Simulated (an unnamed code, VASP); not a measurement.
# PtSe2: VASP beside the unnamed code, part 2 of 2

Wanted: the spread between two codes on one cell, functional and k mesh. The cell is taken from a series of runs on this material, whose earlier steps may have relaxed, scaled, displaced or heated it; both programs get it as it stands.

VASP 6.6.1 and the unnamed code.

So far: Starting point; the unnamed code: zone-centre phonons, PBE.

## Step 3: VASP: zone-centre phonons, PBE

Level of this step: PBE; plane waves and PAW (Pt, Se) (VASP).

The same cell, functional, mesh and smearing now go to VASP, with its own data sets.

Lines of VASP's logs that name or quote its potential files are left out.

Input file INCAR:

```
SYSTEM = PtSe2
PREC = Accurate
ENCUT = 500
EDIFF = 1E-08
NELM = 120
ISMEAR = 1
SIGMA = 0.2
LREAL = .FALSE.
ALGO = Normal
GGA = PE
NBANDS = 17
LASPH = .TRUE.
LORBIT = 11
LWAVE = .FALSE.
LCHARG = .FALSE.
ISIF = 2
LDIPOL = .TRUE.
IDIPOL = 3
DIPOL = 0.5 0.5 0.328
LVHAR = .TRUE.
IBRION = 8
GGA_COMPAT = .FALSE.
NELMDL = -8
KPAR = 2
```

Input file POSCAR:

```
PtSe2
1.0
    3.6356522759      0.0000000000      0.0000000000
   -1.8178261380      3.2115385749      0.0000000000
    0.0000000000      0.0000000000     30.4600000000
Pt Se
1 2
Direct
    0.3372204302      0.6744408604      0.3282994091
    0.6647231182      0.3294462364      0.3759409912
    0.6647231182      0.3294462364      0.2806578271
```

Input file KPOINTS:

```
Automatic mesh
0
Gamma
15 15 1
0 0 0
```

The projector-augmented-wave data sets are Pt and Se (PBE family, release 64).

Command:

```sh
$ mpirun -np 2 vasp_std
```

Numbers of over 12 decimals in the logs are rounded to 6 here.

Log:

```text
[banner, memory and clock lines left out]
running    2 mpi-ranks, on    1 nodes
 distrk:  each k-point on    1 cores,    2 groups
 distr:  one band on    1 cores,    1 groups

 POSCAR found type information on POSCAR PtSe
 POSCAR found :  2 types and       3 ions
 LDA part: xc-table for (Slater+PW92), standard interpolation
 POSCAR, INCAR and KPOINTS ok, starting setup
 FFT: planning ... GRIDC
 FFT: planning ... GRID_SOFT
 FFT: planning ... GRID
 WAVECAR not read
 entering main loop
       N       E                     dE             d eps       ncg     rms          rms(c)
DAV:   1     0.171169166386E+03    0.17117E+03   -0.65833E+03  2176   0.870E+02
DAV:   2     0.663643706932E+01   -0.16453E+03   -0.15645E+03  3620   0.155E+02
DAV:   3    -0.131252206482E+02   -0.19762E+02   -0.19561E+02  2706   0.679E+01
DAV:   4    -0.134825222644E+02   -0.35730E+00   -0.35424E+00  2844   0.107E+01
DAV:   5    -0.134884703860E+02   -0.59481E-02   -0.59449E-02  3057   0.131E+00
DAV:   6    -0.134886087076E+02   -0.13832E-03   -0.13832E-03  3013   0.184E-01
DAV:   7    -0.134886136891E+02   -0.49815E-05   -0.49813E-05  3286   0.290E-02
DAV:   8    -0.134886137846E+02   -0.95587E-07   -0.95383E-07  3095   0.328E-03    0.123E+01
DAV:   9    -0.131624211289E+02    0.32619E+00   -0.46577E+00  2927   0.160E+01    0.824E+00
DAV:  10    -0.130477169901E+02    0.11470E+00   -0.19437E+00  2648   0.128E+01    0.351E+00
DAV:  11    -0.129293007885E+02    0.11842E+00   -0.36150E-01  2637   0.498E+00    0.393E-01
DAV:  12    -0.129289734628E+02    0.32733E-03   -0.25525E-02  2849   0.108E+00    0.204E-01
DAV:  13    -0.129288986847E+02    0.74778E-04   -0.99919E-04  2908   0.218E-01    0.104E-01
DAV:  14    -0.129288711046E+02    0.27580E-04   -0.90352E-05  2863   0.616E-02    0.372E-02
[...]
DAV:  23    -0.129289685373E+02   -0.15422E-05   -0.34416E-08  2161   0.611E-04    0.256E-04
DAV:  24    -0.129289690133E+02   -0.47596E-06   -0.97389E-09  2274   0.322E-04    0.137E-04
DAV:  25    -0.129289692881E+02   -0.27482E-06   -0.31902E-09  2280   0.167E-04    0.335E-05
DAV:  26    -0.129289694421E+02   -0.15396E-06   -0.43172E-10  2283   0.104E-04    0.190E-05
DAV:  27    -0.129289695610E+02   -0.11888E-06   -0.20765E-10  2238   0.690E-05    0.999E-06
DAV:  28    -0.129289695879E+02   -0.26959E-07    0.76458E-10  2279   0.396E-05    0.210E-05
DAV:  29    -0.129289696015E+02   -0.13587E-07    0.76168E-10  1816   0.335E-05    0.437E-06
DAV:  30    -0.129289696037E+02   -0.21571E-08    0.84773E-10  2083   0.997E-06
   1 F= -.12928970E+02 E0= -.12928354E+02  d E =-.184781E-02
 Linear response reoptimize wavefunctions to high precision
DAV:   1    -0.129289696054E+02   -0.17676E-08    0.84506E-10  1913   0.697E-06
DAV:   2    -0.129289696054E+02   -0.10914E-10    0.85419E-10  2235   0.156E-06
 Linear response DOF=           6
 Linear response progress:
  Degree of freedom:   1/  6
       N       E                     dE             d eps       ncg     rms          rms(c)
RMM:   1    -0.257519892273E+00   -0.25752E+00   -0.27756E-01  7015   0.326E+00
RMM:   2    -0.252367632794E+00    0.51523E-02   -0.70157E-03  5965   0.483E-01    0.180E-01
RMM:   3    -0.252384655908E+00   -0.17023E-04   -0.35604E-04  5831   0.112E-01    0.109E-01
[... 4 lines left out ...]
RMM:   8    -0.252920524329E+00    0.77696E-05   -0.71008E-08  6725   0.128E-03    0.531E-04
RMM:   9    -0.252916734525E+00    0.37898E-05    0.88846E-08  6609   0.838E-04    0.102E-04
RMM:  10    -0.252915735671E+00    0.99885E-06    0.30617E-07  6757   0.241E-04    0.231E-05
RMM:  11    -0.252915954721E+00   -0.21905E-06    0.24660E-08  7141   0.759E-05    0.213E-05
RMM:  12    -0.252916266450E+00   -0.31173E-06    0.37673E-08  6691   0.436E-05    0.260E-06
RMM:  13    -0.252916316377E+00   -0.49927E-07    0.29365E-08  7054   0.213E-05    0.222E-06
RMM:  14    -0.252916287728E+00    0.28650E-07    0.70665E-09  6464   0.140E-05    0.709E-07
RMM:  15    -0.252916286835E+00    0.89226E-09    0.27834E-09  5970   0.128E-05    0.232E-07
 first order change of Fermi-energy  -0.17084E-02
 force on displaced ion       1 direction 1 :  -3.410  -0.072   0.000
 Linear response progress:
  Degree of freedom:   2/  6
       N       E                     dE             d eps       ncg     rms          rms(c)
RMM:   1    -0.257509994623E+00   -0.25751E+00   -0.27602E-01  3973   0.326E+00
RMM:   2    -0.252395151865E+00    0.51148E-02   -0.71929E-03  3372   0.486E-01    0.183E-01
RMM:   3    -0.252466595244E+00   -0.71443E-04   -0.32479E-04  3320   0.108E-01    0.112E-01
RMM:   4    -0.253099730656E+00   -0.63314E-03   -0.47527E-04  3627   0.122E-01    0.221E-02
RMM:   5    -0.253073739685E+00    0.25991E-04   -0.26249E-05  3572   0.312E-02    0.109E-02
RMM:   6    -0.253055222376E+00    0.18517E-04   -0.88681E-06  3743   0.170E-02    0.419E-03
RMM:   7    -0.253053171605E+00    0.20508E-05   -0.10287E-06  3750   0.530E-03    0.971E-04
RMM:   8    -0.253040529642E+00    0.12642E-04   -0.16354E-07  3810   0.212E-03    0.448E-04
[...]
RMM:   8    -0.275811376650E+00   -0.11617E-04   -0.13520E-06  3825   0.406E-03    0.318E-03
RMM:   9    -0.275868242934E+00   -0.56866E-04   -0.83628E-06  3802   0.887E-03    0.119E-03
RMM:  10    -0.275883709682E+00   -0.15467E-04   -0.11824E-06  3928   0.292E-03    0.683E-04
RMM:  11    -0.275896859348E+00   -0.13150E-04   -0.12054E-07  3848   0.175E-03    0.449E-04
RMM:  12    -0.275902073195E+00   -0.52138E-05    0.19336E-06  4008   0.876E-04    0.292E-04
RMM:  13    -0.275909288657E+00   -0.72155E-05    0.17882E-06  4057   0.140E-03    0.138E-04
RMM:  14    -0.275908423897E+00    0.86476E-06    0.11054E-06  4122   0.506E-04    0.884E-05
RMM:  15    -0.275906810505E+00    0.16134E-05   -0.14364E-06  4204   0.507E-04    0.659E-05
RMM:  16    -0.275905747131E+00    0.10634E-05    0.52057E-07  4110   0.210E-04    0.475E-05
RMM:  17    -0.275904322326E+00    0.14248E-05    0.15481E-07  4157   0.178E-04    0.213E-05
RMM:  18    -0.275903682440E+00    0.63989E-06    0.90461E-10  4036   0.700E-05    0.821E-06
RMM:  19    -0.275903287028E+00    0.39541E-06   -0.72697E-08  4032   0.558E-05    0.464E-06
RMM:  20    -0.275903245292E+00    0.41736E-07   -0.42921E-09  3985   0.287E-05    0.127E-06
RMM:  21    -0.275903249578E+00   -0.42868E-08    0.36076E-09  3570   0.170E-05    0.991E-07
 first order change of Fermi-energy   0.30076E+00
 force on displaced ion       1 direction 3 :   0.000  -0.000  -3.517
 Linear response progress:
  Degree of freedom:   4/  6
       N       E                     dE             d eps       ncg     rms          rms(c)
RMM:   1    -0.745268263894E-01   -0.74527E-01    0.50484E-02  9315   0.148E+00
RMM:   2    -0.736025019008E-01    0.92432E-03   -0.22351E-03  5940   0.239E-01    0.913E-02
RMM:   3    -0.735422173969E-01    0.60285E-04   -0.98595E-05  6273   0.528E-02    0.525E-02
RMM:   4    -0.735405142304E-01    0.17032E-05   -0.31398E-05  6752   0.336E-02    0.869E-03
RMM:   5    -0.735494633706E-01   -0.89491E-05   -0.54645E-06  6871   0.943E-03    0.633E-03
RMM:   6    -0.735519843747E-01   -0.25210E-05   -0.93783E-07  6803   0.517E-03    0.128E-03
RMM:   7    -0.735522497955E-01   -0.26542E-06   -0.14014E-07  6908   0.172E-03    0.422E-04
RMM:   8    -0.735517015997E-01    0.54820E-06    0.83694E-09  6938   0.553E-04    0.175E-04
RMM:   9    -0.735515820025E-01    0.11960E-06   -0.99141E-08  6924   0.237E-04    0.685E-05
RMM:  10    -0.735515957627E-01   -0.13760E-07    0.77474E-09  6984   0.867E-05    0.263E-05
RMM:  11    -0.735516329358E-01   -0.37173E-07   -0.20327E-09  6861   0.516E-05    0.523E-06
RMM:  12    -0.735516413138E-01   -0.83779E-08   -0.11870E-08  7177   0.192E-05    0.263E-06
 first order change of Fermi-energy   0.60295E-03
 force on displaced ion       2 direction 1 :  -2.323  -0.023  -0.020
 Linear response progress:
  Degree of freedom:   5/  6
       N       E                     dE             d eps       ncg     rms          rms(c)
RMM:   1    -0.750835873560E-01   -0.75084E-01    0.53332E-02  5225   0.149E+00
RMM:   2    -0.741359129122E-01    0.94767E-03   -0.23439E-03  3377   0.245E-01    0.981E-02
RMM:   3    -0.740852522137E-01    0.50661E-04   -0.11407E-04  3721   0.570E-02    0.565E-02
RMM:   4    -0.741258203902E-01   -0.40568E-04   -0.69733E-05  3900   0.408E-02    0.258E-02
RMM:   5    -0.741057501604E-01    0.20070E-04   -0.28194E-05  3877   0.204E-02    0.658E-03
RMM:   6    -0.741133435665E-01   -0.75934E-05   -0.95426E-07  3845   0.640E-03    0.179E-03
RMM:   7    -0.741132619865E-01    0.81580E-07   -0.27698E-07  3918   0.239E-03    0.785E-04
RMM:   8    -0.741127360966E-01    0.52589E-06   -0.42059E-08  3870   0.887E-04    0.364E-04
RMM:   9    -0.741121944480E-01    0.54165E-06   -0.10216E-08  3889   0.476E-04    0.763E-05
RMM:  10    -0.741122171371E-01   -0.22689E-07    0.16342E-10  3953   0.113E-04    0.366E-05
RMM:  11    -0.741122537586E-01   -0.36622E-07    0.27660E-09  3918   0.792E-05    0.156E-05
RMM:  12    -0.741122772572E-01   -0.23499E-07   -0.65267E-09  3886   0.438E-05    0.941E-06
RMM:  13    -0.741122895796E-01   -0.12322E-07   -0.77518E-09  3958   0.499E-05    0.564E-06
RMM:  14    -0.741122727051E-01    0.16874E-07    0.52529E-09  4083   0.334E-05    0.275E-06
RMM:  15    -0.741122728401E-01   -0.13500E-09   -0.28471E-08  3901   0.158E-05    0.213E-06
 first order change of Fermi-energy   0.23450E-01
 force on displaced ion       2 direction 2 :   0.000  -2.485  -0.208
 Linear response progress:
  Degree of freedom:   6/  6
       N       E                     dE             d eps       ncg     rms          rms(c)
RMM:   1    -0.116360726249E+00   -0.11636E+00    0.93625E-02  5913   0.159E+00
RMM:   2    -0.112742947732E+00    0.36178E-02   -0.45992E-03  3781   0.425E-01    0.323E-01
RMM:   3    -0.116654948161E+00   -0.39120E-02   -0.24683E-02  4069   0.530E-01    0.443E-01
[... 14 lines left out ...]
RMM:  18    -0.107477192261E+00    0.55515E-06   -0.50788E-08  4074   0.625E-05    0.463E-06
RMM:  19    -0.107477057676E+00    0.13459E-06    0.35323E-08  3962   0.337E-05    0.327E-06
RMM:  20    -0.107477050594E+00    0.70815E-08    0.18895E-08  3665   0.219E-05    0.113E-06
 first order change of Fermi-energy  -0.76808E+00
 force on displaced ion       2 direction 3 :   0.000  -0.174  -7.095
 Linear response finished
```

Parts of OUTCAR (step 3):

```text
ion  position               nearest neighbor table
   1  0.337  0.674  0.328-   3 2.56   2 2.56   3 2.58   3 2.58   2 2.58   2 2.58
   2  0.665  0.329  0.376-   1 2.56   1 2.58   1 2.58
   3  0.665  0.329  0.281-   1 2.56   1 2.58   1 2.58

  LATTYP: Found a base centered orthorhombic cell.
 ALAT       =     3.6356522759
 B/A-ratio  =     1.7666918237
 C/A-ratio  =     8.3781389661

 Subroutine GETGRP returns: Found  4 space group operations
 (whereof  2 operations were pure point group operations)

The static configuration has the point symmetry C_1h.
 The point group associated with its full space group is C_2v.

 Found     64 irreducible k-points:

   k-points           NKPTS =     64   k-points in BZ     NKDIM =     64   number of bands    NBANDS=     17

   dimension x,y,z NGX =    28 NGY =   28 NGZ =  224
   dimension x,y,z NGXF=    56 NGYF=   56 NGZF=  448

   ENCUT  =  500.0 eV  36.75 Ry    6.06 a.u.   6.63  6.73 55.54*2*pi/ulx,y,z

   NELECT =      22.0000    total number of electrons

 k-points in reciprocal lattice and weights: Automatic mesh
   0.00000000  0.00000000  0.00000000       0.004
   0.06666667 -0.00000000  0.00000000       0.018
   0.13333333  0.00000000  0.00000000       0.018
   0.20000000 -0.00000000  0.00000000       0.018
   0.26666667  0.00000000  0.00000000       0.018
   0.33333333  0.00000000  0.00000000       0.018
   0.40000000  0.00000000  0.00000000       0.018
   0.46666667  0.00000000  0.00000000       0.018
   0.00000000  0.06666667  0.00000000       0.009
[...]
0.00000000  0.46666667  0.00000000       0.009
   0.06666667  0.46666667  0.00000000       0.009

 dipolmoment           0.000000      0.000000      0.000000 electrons x Angstroem

 average (electrostatic) potential at core
       1 -77.3357       2 -62.1339       3 -62.1339

  Total       -0.2764267     -0.4789502     -0.0127398      0.0000000      0.0000000      0.0000000
  in kB       -1.2452750     -2.1576230     -0.0573915      0.0000000      0.0000000      0.0000000
  external PRESSURE =      -1.1534298 kB  Pullay stress =       0.0000000 kB

  energy-cutoff  :      500.00
  volume of cell :      355.65
      direct lattice vectors                 reciprocal lattice vectors
     3.635652276  0.000000000  0.000000000     0.275053807  0.155688617  0.000000000
    -1.817826138  3.211538575  0.000000000     0.000000000  0.311377235  0.000000000
     0.000000000  0.000000000 30.460000000     0.000000000  0.000000000  0.032829941

 POSITION                                       TOTAL-FORCE (eV/Angst)
 -----------------------------------------------------------------------------------
     -0.00000      2.16599     10.00000         0.000000     -0.001572      0.000000
      1.81783      1.05803     11.45116        -0.000000      0.000786      0.000096
      1.81783      1.05803      8.54884        -0.000000      0.000786     -0.000096
 -----------------------------------------------------------------------------------
    total drift:                                0.000000      0.000218     -0.000009

 Eigenvectors and eigenvalues of the dynamical matrix
 ----------------------------------------------------

   1 f  =    5.746493 THz    36.106280 2PiTHz  191.682370 cm-1    23.765574 meV
             X         Y         Z           dx          dy          dz
     -0.000000  2.165993 10.000000     0.000000   -0.004057   -0.000000
      1.817826  1.058029 11.451163    -0.000000    0.003418   -0.707093
      1.817826  1.058029  8.548837    -0.000000    0.003418    0.707093

   2 f  =    4.024266 THz    25.285209 2PiTHz  134.235064 cm-1    16.643019 meV
             X         Y         Z           dx          dy          dz
     -0.000000  2.165993 10.000000    -0.000000    0.000000    0.531097
      1.817826  1.058029 11.451163     0.000000   -0.190402   -0.568080
      1.817826  1.058029  8.548837    -0.000000    0.190402   -0.568080

   3 f  =    3.196508 THz    20.084255 2PiTHz  106.624043 cm-1    13.219691 meV
             X         Y         Z           dx          dy          dz
     -0.000000  2.165993 10.000000     0.000000   -0.669416    0.000000
      1.817826  1.058029 11.451163    -0.000000    0.525282    0.004460
      1.817826  1.058029  8.548837    -0.000000    0.525282   -0.004460

   4 f  =    3.086796 THz    19.394909 2PiTHz  102.964421 cm-1    12.765955 meV
             X         Y         Z           dx          dy          dz
     -0.000000  2.165993 10.000000    -0.669559   -0.000000   -0.000000
      1.817826  1.058029 11.451163     0.525210    0.000000    0.000000
      1.817826  1.058029  8.548837     0.525210    0.000000   -0.000000

   5 f  =    3.042702 THz    19.117862 2PiTHz  101.493625 cm-1    12.583600 meV
             X         Y         Z           dx          dy          dz
     -0.000000  2.165993 10.000000    -0.000000   -0.000000    0.114100
      1.817826  1.058029 11.451163    -0.000000    0.680415   -0.174718
      1.817826  1.058029  8.548837     0.000000   -0.680415   -0.174718

   6 f  =    3.020654 THz    18.979331 2PiTHz  100.758181 cm-1    12.492417 meV
             X         Y         Z           dx          dy          dz
     -0.000000  2.165993 10.000000    -0.000000   -0.000000    0.000000
      1.817826  1.058029 11.451163     0.707107    0.000000   -0.000000
      1.817826  1.058029  8.548837    -0.707107   -0.000000   -0.000000

   7 f/i=    0.002771 THz     0.017411 2PiTHz    0.092433 cm-1     0.011460 meV
             X         Y         Z           dx          dy          dz
     -0.000000  2.165993 10.000000    -0.000000   -0.742877   -0.000000
      1.817826  1.058029 11.451163    -0.000000   -0.473357   -0.000157
      1.817826  1.058029  8.548837    -0.000000   -0.473357    0.000157

   8 f/i=    0.002929 THz     0.018406 2PiTHz    0.097714 cm-1     0.012115 meV
             X         Y         Z           dx          dy          dz
     -0.000000  2.165993 10.000000     0.742759   -0.000000    0.000000
      1.817826  1.058029 11.451163     0.473450   -0.000000   -0.000000
      1.817826  1.058029  8.548837     0.473450   -0.000000    0.000000

   9 f/i=    0.632161 THz     3.971986 2PiTHz   21.086626 cm-1     2.614407 meV
             X         Y         Z           dx          dy          dz
     -0.000000  2.165993 10.000000    -0.000000   -0.000000    0.839594
      1.817826  1.058029 11.451163    -0.000000    0.027974    0.383091
      1.817826  1.058029  8.548837     0.000000   -0.027974    0.383091

 ELASTIC MODULI CONTR FROM IONIC RELAXATION (kBar)
 Direction    XX          YY          ZZ          XY          YZ          ZX
 --------------------------------------------------------------------------------
 XX        -164.1081    -78.4665   -161.2815      0.0000      0.0000      0.0000
 YY         -78.4665   -197.8260   -174.8585      0.0000     -0.0000      0.0000
 ZZ        -161.2815   -174.8585   -218.1000      0.0000      0.0000      0.0000
 XY           0.0000      0.0000      0.0000    -41.1145     -0.0000      0.0000
 YZ           0.0000      0.0000      0.0000     -0.0000    -57.0810      0.0000
 ZX           0.0000      0.0000      0.0000      0.0000      0.0000    -53.7730
 --------------------------------------------------------------------------------

 vacuum level on the upper side and lower side of the slab         1.894         1.894
```

Energies printed during the response cycles are not total energies of the cell.

## Step 4: Side by side

Known differences besides the potentials themselves: the unnamed code cuts the interaction across the vacuum, VASP repeats the sheet with a dipole correction (LDIPOL); the data sets hold 50 valence electrons in the unnamed code (on its PAW soft_1 files) and 22 in VASP; the cutoff is 420 eV in the unnamed code and 500 eV in VASP. Total energies have different zeros and are not compared.

Both answers:

| quantity | unnamed code | VASP | difference |
| --- | --- | --- | --- |
| frequency 1 of the sorted lists (cm⁻¹) | 0.0 | -21.1 | +21.1 |

That frequency is where the two lists differ most. Here are all the zone-centre modes by rising frequency (cm⁻¹; imaginary ones negative). Three are rigid translations and should lie at zero:

| program | modes |
| --- | --- |
| unnamed code | 0.0, 0.0, 0.0, 99.6, 99.8, 101.8, 105.1, 127.2, 190.7 |
| VASP | -21.1, -0.1, -0.1, 100.8, 101.5, 103.0, 106.6, 134.2, 191.7 |

Not compared: the zone-centre modes one by one (VASP has an acoustic mode far from zero). Where the cell holds vacuum, a pressure given here is an average over it and none of the material.

## Step 5: Summary of results

```json
{
  "difference in frequency 1 of the sorted lists (zone-centre phonons, PBE)": "21 cm⁻¹"
}
```

The difference in frequency 1 of the sorted lists is 21 cm⁻¹ (zone-centre phonons, PBE). The data sets hold unlike numbers of valence electrons (50 in the unnamed code and 22 in VASP), so part of the differences may come from the potentials. What causes the difference of the zone-centre phonons, PBE pair stays open here. VASP runs on this material, other cells and data sets included, that failed, so that no pair exists: zone-centre phonons, PBE (timeout). Such differences can come from data sets, numerical settings and the points named under the comparisons, not from the functional's error against experiment.

## Going back: the dipole correction in a response run

The input of VASP's phonon run in step 3 combines linear response (IBRION = 8) with the dipole correction (LDIPOL). VASP doesn't warn of that, but in this version the combination can spoil the modes that move atoms along the normal. The modes show it: a free slab can be moved in any direction at no cost, so three of them must be zero, yet only two lie within 10 cm⁻¹ of zero.

The rerun leaves the dipole correction out. Changes to INCAR:

```diff
-LDIPOL = .TRUE.
-IDIPOL = 3
-DIPOL = 0.5 0.5 0.328
-LVHAR = .TRUE.
-KPAR = 2
+KPAR = 8
```

KPAR shares the k points among the ranks. The runs side by side:

| run | LDIPOL |
| --- | --- |
| first run | on |
| rerun | off |
| finite displacements | on |

The modes in cm⁻¹, with imaginary ones negative and each column sorted, so that a row need not be the same vibration throughout:

| no. | first run | rerun | finite displacements | unnamed code, unchanged |
| --- | --- | --- | --- | --- |
| 1 | -21.1 | -0.1 | -0.2 | 0.0 |
| 2 | -0.1 | -0.1 | -0.2 | 0.0 |
| 3 | -0.1 | -0.1 | 0.0 | 0.0 |
| 4 | 100.8 | 100.5 | 100.2 | 99.6 |
| 5 | 101.5 | 100.8 | 100.4 | 99.8 |
| 6 | 103.0 | 103.0 | 103.1 | 101.8 |
| 7 | 106.6 | 106.6 | 106.8 | 105.1 |
| 8 | 134.2 | 129.0 | 127.6 | 127.2 |
| 9 | 191.7 | 191.3 | 191.3 | 190.7 |

Finite displacements (IBRION = 6) are an independent check, and do work with the dipole correction. Row by row, the rerun and that check differ by at most 1.5 cm⁻¹. The first run was on 2 MPI ranks of Intel Xeon Platinum 8488C (Sapphire Rapids), shared host. The new runs used another build of VASP 6.6.1, on 8 MPI ranks of AMD EPYC (Zen 4) in a virtual machine, shared host.

Row by row, the first run and the rerun differ most at no. 1 (-21.1 against -0.1 cm⁻¹) and no. 8 (134.2 against 129.0 cm⁻¹). Row by row, the rerun and the unnamed code differ by at most 1.9 cm⁻¹. The new values replace the first ones. The other numbers above are still those of the first settings.

[Lines on the potential files, build, host, timing and source positions are cut from VASP's logs without a mark.]

[Logs are printed without paths, hosts, clocks, repeated set-up lines and the standing remarks that a program may print on its own settings, such as how far it seeks lower states.]

[Hosts, paths, dates, database ids (printed as entryN), source tags and the programs' standing remarks are cut or masked in the printed files.]

[VASP runs that did not converge can be left out without a line of their own.]
